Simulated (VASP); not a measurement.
# Al8H in VASP: relaxation of the atoms with PBE

Aim: the relaxation of the atoms of Al8H with PBE.

All numbers are computed with VASP 6.6.1; they aren't measurements. Logs are shortened: lines on timing, memory, paths and dates and some standing lists are left out, and cuts for length are marked.

## (1) The cell of the first run

The cell holds a slab with vacuum, 9 atoms: a = 2.854 Å, b = 2.854 Å, c = 31.976 Å, α = 90.00°, β = 90.00°, γ = 120.00°.

## (2) Relaxation of the atoms, PBE

Input file INCAR:

```
ALGO = Fast
DIPOL = 0.5 0.5 0.415
EDIFF = 1E-7
EDIFFG = -0.025
ENCUT = 520
GGA = PE
IBRION = 2
IDIPOL = 3
ISIF = 2
ISMEAR = 0
LASPH = T
LCHARG = F
LDIPOL = T
LREAL = F
LWAVE = F
NELM = 60
NSW = 50
PREC = Accurate
SIGMA = 0.1
```

Input file KPOINTS:

```
k-points
0
Gamma
  9 9 1
```

Input file POSCAR:

```
Al8H
1.0
    2.8543223330      0.0000000000      0.0000000000
   -1.4271611665      2.4719156510      0.0000000000
    0.0000000000      0.0000000000     31.9760593533
Al H
8 1
Selective dynamics
Direct
    0.3333333333      0.6666666667      0.1250935882  F F F
    0.0000000000      0.0000000000      0.1984546650  F F F
    0.6666666667      0.3333333333      0.2718157419  F F F
    0.0000000000      0.0000000000      0.3451768186  F F F
    0.3333333333      0.6666666667      0.4179469871  F F F
    0.0000000000      0.0000000000      0.4916851455  F F F
    0.6666666667      0.3333333333      0.5654358086  F F F
    0.0000000000      0.0000000000      0.6403559340  T T T
    0.0000000000      0.3333333333      0.6774925833  F F T
```

Potentials or basis: VASP PAW PBE potentials, release 64 (Al, H).

Started as:

```bash
cat potpaw_PBE.64/Al/POTCAR potpaw_PBE.64/H/POTCAR > POTCAR
mpirun -np 1 vasp_std > vasp.out
```

OUTCAR:

```text
EDIFF = 1E-7
   EDIFFG = -0.025
   ENCUT = 520
   GGA = PE
   IBRION = 2
   ISIF = 2
   ISMEAR = 0
   LASPH = T
   LREAL = F
   NELM = 60
   NSW = 50
   PREC = Accurate

 ion  position               nearest neighbor table
   1  0.333  0.667  0.125-   2 2.87   2 2.87   2 2.87
   2  0.000  0.000  0.198-   1 2.87   1 2.87   1 2.87   3 2.87   3 2.87   3 2.87
   3  0.667  0.333  0.272-   4 2.87   4 2.87   4 2.87   2 2.87   2 2.87   2 2.87
   4  0.000  0.000  0.345-   5 2.85   5 2.85   5 2.85   3 2.87   3 2.87   3 2.87
   5  0.333  0.667  0.418-   4 2.85   4 2.85   4 2.85   6 2.88   6 2.88   6 2.88
   6  0.000  0.000  0.492-   5 2.88   5 2.88   5 2.88   7 2.88   7 2.88   7 2.88
   7  0.667  0.333  0.565-   6 2.88   6 2.88   6 2.88   8 2.91   8 2.91   8 2.91
   8  0.000  0.000  0.640-   9 1.52   7 2.91   7 2.91   7 2.91
   9  0.000  0.333  0.677-   8 1.52

  LATTYP: Found a hexagonal cell.
 ALAT       =     2.8543223330
 C/A-ratio  =    11.2026798738

  Lattice vectors:

 A1 = (   2.8543223330,   0.0000000000,   0.0000000000)
 A2 = (  -1.4271611665,   2.4719156510,   0.0000000000)
 A3 = (   0.0000000000,   0.0000000000,  31.9760593533)

Analysis of symmetry for initial positions (statically):
=====================================================================
 Subroutine PRICEL returns:
 Original cell was already a primitive cell.

 Routine SETGRP: Setting up the symmetry group for a
 hexagonal supercell.

 Subroutine GETGRP returns: Found  1 space group operations
 (whereof  1 operations were pure point group operations)
 out of a pool of 24 trial point group operations.

The static configuration has the point symmetry C_1 .

Analysis of symmetry for dynamics (positions and initial velocities):
=====================================================================
 Subroutine PRICEL returns:
 Original cell was already a primitive cell.

 Routine SETGRP: Setting up the symmetry group for a
 hexagonal supercell.

 Subroutine GETGRP returns: Found  1 space group operations
 (whereof  1 operations were pure point group operations)
 out of a pool of 24 trial point group operations.

The dynamic configuration has the point symmetry C_1 .

Analysis of constrained symmetry for selective dynamics:
=====================================================================
 Subroutine PRICEL returns:
 Original cell was already a primitive cell.

 Routine SETGRP: Setting up the symmetry group for a
[... 169 lines left out ...]
  free energy    TOTEN  =       -31.98139137 eV

  energy without entropy =      -31.95693480  energy(sigma->0) =      -31.96916308

------------------------ aborting loop because EDIFF is reached ----------------------------------------

  FORCE on cell =-STRESS in cart. coord.  units (eV):
  Direction    XX          YY          ZZ          XY          YZ          ZX
  --------------------------------------------------------------------------------------
  -------------------------------------------------------------------------------------
  Total       -1.0658290     -0.4616734      2.1185704      0.0730768      1.2034624     -0.7591615
  in kB       -7.5689654     -3.2785654     15.0449889      0.5189537      8.5463662     -5.3911713
  external PRESSURE =       1.3991527 kB  Pullay stress =       0.0000000 kB
[... 110 lines left out ...]
  FREE ENERGIE OF THE ION-ELECTRON SYSTEM (eV)
  ---------------------------------------------------
  free  energy   TOTEN  =       -32.1046923553 eV

  energy  without entropy=      -32.0801041641  energy(sigma->0) =      -32.09239826

 vacuum level on the upper side and lower side of the slab       (xc-potential included)         0.031        -0.071

[... ionic steps 4 to 31 ...]

--------------------------------------- Ionic step       32  -------------------------------------------

 number of electron      24.9999999 magnetization

------------------------ aborting loop because EDIFF is reached ----------------------------------------
[... 32 lines left out ...]
  FREE ENERGIE OF THE ION-ELECTRON SYSTEM (eV)
  ---------------------------------------------------
  free  energy   TOTEN  =       -32.1368815002 eV

  energy  without entropy=      -32.1112080053  energy(sigma->0) =      -32.12404475

 dipolmoment           0.000000      0.000000     -0.001207 electrons x Angstroem

--------------------------------------- Ionic step       33  -------------------------------------------

 number of electron      24.9999999 magnetization

------------------------ aborting loop because EDIFF is reached ----------------------------------------
[... 38 lines left out ...]
--------------------------------------- Ionic step       34  -------------------------------------------

 number of electron      24.9999999 magnetization

 dipolmoment           0.000000      0.000000      0.002373 electrons x Angstroem

 Free energy of the ion-electron system (eV)
  ---------------------------------------------------
  ext. energy  EPLUGINS =         0.00000000
  ---------------------------------------------------
  free energy    TOTEN  =       -32.13696754 eV

  energy without entropy =      -32.11143351  energy(sigma->0) =      -32.12420053

 E-fermi :   3.1051     XC(G=0):  -6.6476

 val. band max:        3.0907273414   @ k =  -0.4444  -0.2222   0.0000
 cond. band min:       3.1057961456   @ k =   0.4444   0.1111   0.0000
 fundamental gap:      0.0150688042
 Fermi energy:         3.1050951645

 k-point     1 :       0.0000    0.0000    0.0000
  band No.  band energies     occupation
      1      -7.9652      2.00000
      2      -7.7671      2.00000
      3      -7.3852      2.00000
      4      -6.8007      2.00000
      5      -6.0343      2.00000
      6      -5.0870      2.00000
[... 457 lines left out ...]
      4      -3.0757      2.00000
      5      -2.3371      2.00000
      6      -1.4384      2.00000
[... 9 lines left out ...]
     16       4.1316      0.00000
     17       4.8926      0.00000

 [... further k-points ...]

------------------------ aborting loop because EDIFF is reached ----------------------------------------

 vacuum level on the upper side and lower side of the slab       (xc-potential included)        -0.051        -0.159

  FORCE on cell =-STRESS in cart. coord.  units (eV):
  Direction    XX          YY          ZZ          XY          YZ          ZX
  --------------------------------------------------------------------------------------
  -------------------------------------------------------------------------------------
  Total       -1.3452322     -1.4514537      0.7754050      0.5022655      0.2405105     -0.2513255
  in kB       -9.5531419    -10.3074721      5.5065242      3.5668290      1.7079809     -1.7847834
  external PRESSURE =      -4.7846966 kB  Pullay stress =       0.0000000 kB
[... 24 lines left out ...]
  FREE ENERGIE OF THE ION-ELECTRON SYSTEM (eV)
  ---------------------------------------------------
  free  energy   TOTEN  =       -32.1369675439 eV

  energy  without entropy=      -32.1114335082  energy(sigma->0) =      -32.12420053

 reached required accuracy - stopping structural energy minimisation

 vacuum level on the upper side and lower side of the slab         7.193         7.078
```

OSZICAR:

```text
N       E                     dE             d eps       ncg     rms          rms(c)
DAV:   1     0.664163252196E+02    0.66416E+02   -0.85222E+03  1394   0.109E+03
DAV:   2    -0.270132336117E+02   -0.93430E+02   -0.90800E+02  1832   0.163E+02
[... 507 lines left out ...]
RMM:   4    -0.321369745266E+02   -0.33187E-05   -0.59114E-05  1739   0.220E-02    0.818E-03
RMM:   5    -0.321369678662E+02    0.66604E-05   -0.16756E-05  1639   0.116E-02    0.499E-03
RMM:   6    -0.321369676274E+02    0.23882E-06   -0.37837E-06  1385   0.658E-03    0.197E-03
RMM:   7    -0.321369677629E+02   -0.13551E-06   -0.68214E-07  1071   0.383E-03    0.144E-03
RMM:   8    -0.321369674836E+02    0.27931E-06   -0.61143E-07   952   0.239E-03    0.329E-04
RMM:   9    -0.321369675439E+02   -0.60377E-07   -0.74988E-08   876   0.168E-03
  34 F= -.32136968E+02 E0= -.32124201E+02  d E =-.860437E-04
```

CONTCAR:

```text
Al8H
   1.00000000000000
     2.8543223329999998    0.0000000000000000    0.0000000000000000
    -1.4271611664999999    2.4719156510000002    0.0000000000000000
     0.0000000000000000    0.0000000000000000   31.9760593532999984
  Al              H
     8     1
Selective dynamics
Direct
     0.3333333332999970    0.6666666667000030    0.1250935882000022   F   F   F
     0.0000000000000000    0.0000000000000000    0.1984546649999999   F   F   F
     0.6666666667000030    0.3333333332999970    0.2718157418999994   F   F   F
     0.0000000000000000    0.0000000000000000    0.3451768186000024   F   F   F
     0.3333333332999970    0.6666666667000030    0.4179469871000023   F   F   F
     0.0000000000000000    0.0000000000000000    0.4916851455000000   F   F   F
     0.6666666667000030    0.3333333332999970    0.5654358086000002   F   F   F
     0.0993126591836227    0.8895420236351094    0.6398695399703576   T   T   T
     0.0000000000000000    0.3333333332999970    0.6749639257311039   F   F   T

  0.00000000E+00  0.00000000E+00  0.00000000E+00
  0.00000000E+00  0.00000000E+00  0.00000000E+00
  0.00000000E+00  0.00000000E+00  0.00000000E+00
  0.00000000E+00  0.00000000E+00  0.00000000E+00
  0.00000000E+00  0.00000000E+00  0.00000000E+00
  0.00000000E+00  0.00000000E+00  0.00000000E+00
  0.00000000E+00  0.00000000E+00  0.00000000E+00
  0.00000000E+00  0.00000000E+00  0.00000000E+00
  0.00000000E+00  0.00000000E+00  0.00000000E+00
```

It took 2.6 h on 1 thread of Oxide Virtual Turin-like, shared host; peak memory 0.43 GiB.

What came out:

| Item | Value |
| --- | --- |
| Free energy | -32.1370 eV |
| Energy gained by relaxing | 17.3 meV/atom |
| Ionic steps | 34 |

Step by step:
| step | energy change (eV) | largest force on free atoms (eV/Å) | pressure (GPa) |
| --- | --- | --- | --- |
| 1 | 0.0000 | 1.8881 | 0.14 |
| 2 | -0.1233 | 0.0841 | -0.38 |
| 3 | -0.1233 | 0.0828 | -0.37 |
| 4 | -0.1237 | 0.0822 | -0.37 |
| 5 | -0.1247 | 0.0817 | -0.38 |
| 6 | -0.1267 | 0.0850 | -0.40 |
| 7 | -0.1304 | 0.1017 | -0.44 |
| 8 | -0.1374 | 0.1416 | -0.50 |
| 9 | -0.1415 | 0.2609 | -0.49 |
| 10 | -0.1425 | 0.1771 | -0.52 |
| 11 | -0.1436 | 0.2072 | -0.52 |
| 12 | -0.1443 | 0.1867 | -0.52 |
| 13 | -0.1454 | 0.1387 | -0.53 |
| 14 | -0.1456 | 0.1250 | -0.53 |
| 15 | -0.1460 | 0.1090 | -0.53 |
| 16 | -0.1469 | 0.0706 | -0.55 |
| 17 | -0.1467 | 0.1135 | -0.57 |
| 18 | -0.1471 | 0.0644 | -0.56 |
| 19 | -0.1476 | 0.0597 | -0.55 |
| 20 | -0.1487 | 0.0544 | -0.53 |
| 21 | -0.1496 | 0.0854 | -0.49 |
| 22 | -0.1503 | 0.0581 | -0.49 |
| 23 | -0.1505 | 0.0678 | -0.49 |
| 24 | -0.1514 | 0.0632 | -0.47 |
| 25 | -0.1529 | 0.0648 | -0.43 |
| 26 | -0.1530 | 0.0692 | -0.41 |
| 27 | -0.1541 | 0.0705 | -0.42 |
| 28 | -0.1542 | 0.0890 | -0.42 |
| 29 | -0.1549 | 0.0324 | -0.42 |
| 30 | -0.1550 | 0.0383 | -0.42 |
| 31 | -0.1552 | 0.0264 | -0.43 |
| 32 | -0.1555 | 0.0321 | -0.47 |
| 33 | -0.1555 | 0.0269 | -0.48 |
| 34 | -0.1556 | 0.0113 | -0.48 |

Final structure:
```
CELL_PARAMETERS angstrom
2.85432 0.00000 0.00000
-1.42716 2.47192 0.00000
0.00000 0.00000 31.97606
ATOMIC_POSITIONS crystal
Al 0.33333 0.66667 0.12509
Al 0.00000 0.00000 0.19845
Al 0.66667 0.33333 0.27182
Al 0.00000 0.00000 0.34518
Al 0.33333 0.66667 0.41795
Al 0.00000 0.00000 0.49169
Al 0.66667 0.33333 0.56544
Al 0.09931 0.88954 0.63987
H 0.00000 0.33333 0.67496
```

Caveat: the highest band isn't always empty, so the run may have too few bands.

Refining the calculation:

The output of the VASP run above holds a warning:

```
Your highest band is occupied at some k-points! Unless you are
performing a calculation for an insulator or semiconductor, without
unoccupied bands, you have included TOO FEW BANDS!! Please increase
the parameter NBANDS in file INCAR to ensure that the highest band
is unoccupied at all k-points. It is always recommended to include
a few unoccupied bands to accelerate the convergence of
molecular-dynamics runs (even for insulators or semiconductors),
since the presence of unoccupied bands improves wavefunction
prediction and helps to suppress 'band-crossings'.
```

With 17 bands the highest one wasn't always empty. A run without an empty band can't tell whether further states should be occupied, and if they should, its results are off.

So the calculation was run again with this line in the INCAR, and nothing else changed:

```
NBANDS = 24
```

The warning no longer appears.

|  | first run | second run |
| --- | --- | --- |
| energy per atom, σ → 0 (eV) | -3.5694 | -3.5694 |
| pressure (GPa) | -0.48 | -0.45 |

Here the changes are small in absolute terms, which could only be known by checking.

Both runs used VASP 6.6.1, the later one in a build with local bug fixes. The second took 67 min on one core of an Intel Xeon 6975P-C, on a shared host.
